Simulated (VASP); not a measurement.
Crystal: P.

```
P
1.0
     2.78186    0.00000    0.00000
    -1.39093    2.40916    0.00000
     0.00000    0.00000    9.08555
P
4
Direct
  0.00000 0.00000 0.00000
  0.00000 0.00000 0.50000
  0.33333 0.66667 0.25000
  0.66667 0.33333 0.75000
```

```yaml
Program: VASP 6.6.1
Task: relaxation of cell and atoms
Functional: PBE
Potentials_or_basis: VASP PAW PBE potentials, release 64 (P)
Cutoff: 600 eV
k_mesh: 13 × 13 × 4
Occupations: fermi-dirac, width 0.1 eV
Spin: no spin polarisation
```

At the start: pressure -3.7 GPa; volume 15.22 Å³/atom.

Q: How do energy, volume and symmetry change on relaxing?

A: Over 17 steps the energy falls by 32.8 meV/atom and the volume is 14.71 Å³/atom (-3.4 %); space group P6_3/mmc (No. 194, to 0.05 Å).

The path:
```csv
step,energy change (eV),largest force (eV/Å),pressure (GPa),volume (Å³)
1,0.0000,0.0000,-3.74,60.89
2,-0.0368,0.0000,0.63,57.81
3,-0.0370,0.0000,0.32,58.01
4,-0.0464,0.0000,0.42,57.91
5,-0.0792,0.0000,0.94,57.57
6,-0.1087,0.0000,3.55,56.74
7,-0.1145,0.0000,2.49,57.03
8,-0.1147,0.0000,2.78,56.95
9,-0.1195,0.0000,2.47,57.22
10,-0.1247,0.0000,1.68,57.92
11,-0.1250,0.0000,1.49,58.09
12,-0.1278,0.0000,1.06,58.31
13,-0.1310,0.0000,-0.22,58.97
14,-0.1311,0.0000,-0.10,58.91
15,-0.1310,0.0000,-0.13,58.92
16,-0.1311,0.0000,-0.12,58.90
17,-0.1311,0.0000,-0.08,58.85
```

Final structure:
```
P
1.0
     2.62984    0.00000    0.00000
    -1.31492    2.27751    0.00000
     0.00000    0.00000    9.82513
P
4
Direct
  0.00000 0.00000 0.00000
  0.00000 0.00000 0.50000
  0.33333 0.66667 0.25000
  0.66667 0.33333 0.75000
```

Timing: the PBE cell relaxation behind this (4 atoms in its input) took 4.3 min (wall time) on one MPI rank of Intel Xeon 6975P-C (Granite Rapids). The command was `mpirun -np 1 vasp_std > vasp.out`. The host was shared with other jobs.

A second look at the settings:

The output of the VASP run above holds a warning:

```
Your highest band is occupied at some k-points! Unless you are
performing a calculation for an insulator or semiconductor, without
unoccupied bands, you have included TOO FEW BANDS!! Please increase
the parameter NBANDS in file INCAR to ensure that the highest band
is unoccupied at all k-points. It is always recommended to include
a few unoccupied bands to accelerate the convergence of
molecular-dynamics runs (even for insulators or semiconductors),
since the presence of unoccupied bands improves wavefunction
prediction and helps to suppress 'band-crossings'.
```

With 14 bands the highest one wasn't always empty. A run without an empty band can't tell whether further states should be occupied, and if they should, its results are off.

So the calculation was run again with this line in the INCAR, and nothing else changed:

```
NBANDS = 20
```

The warning no longer appears.

|  | first run | second run |
| --- | --- | --- |
| relaxed volume per atom (Å³) | 14.71 | 14.71 |
| relaxed length of the first cell vector (Å) | 2.630 | 2.630 |
| relaxed length of the third cell vector (Å) | 9.825 | 9.825 |

Here the values hardly move, which could only be known by checking.

Both runs used VASP 6.6.1, the later one in a build with local bug fixes. The second took 6.9 min on one core of an Intel Xeon 6975P-C, on a shared host.
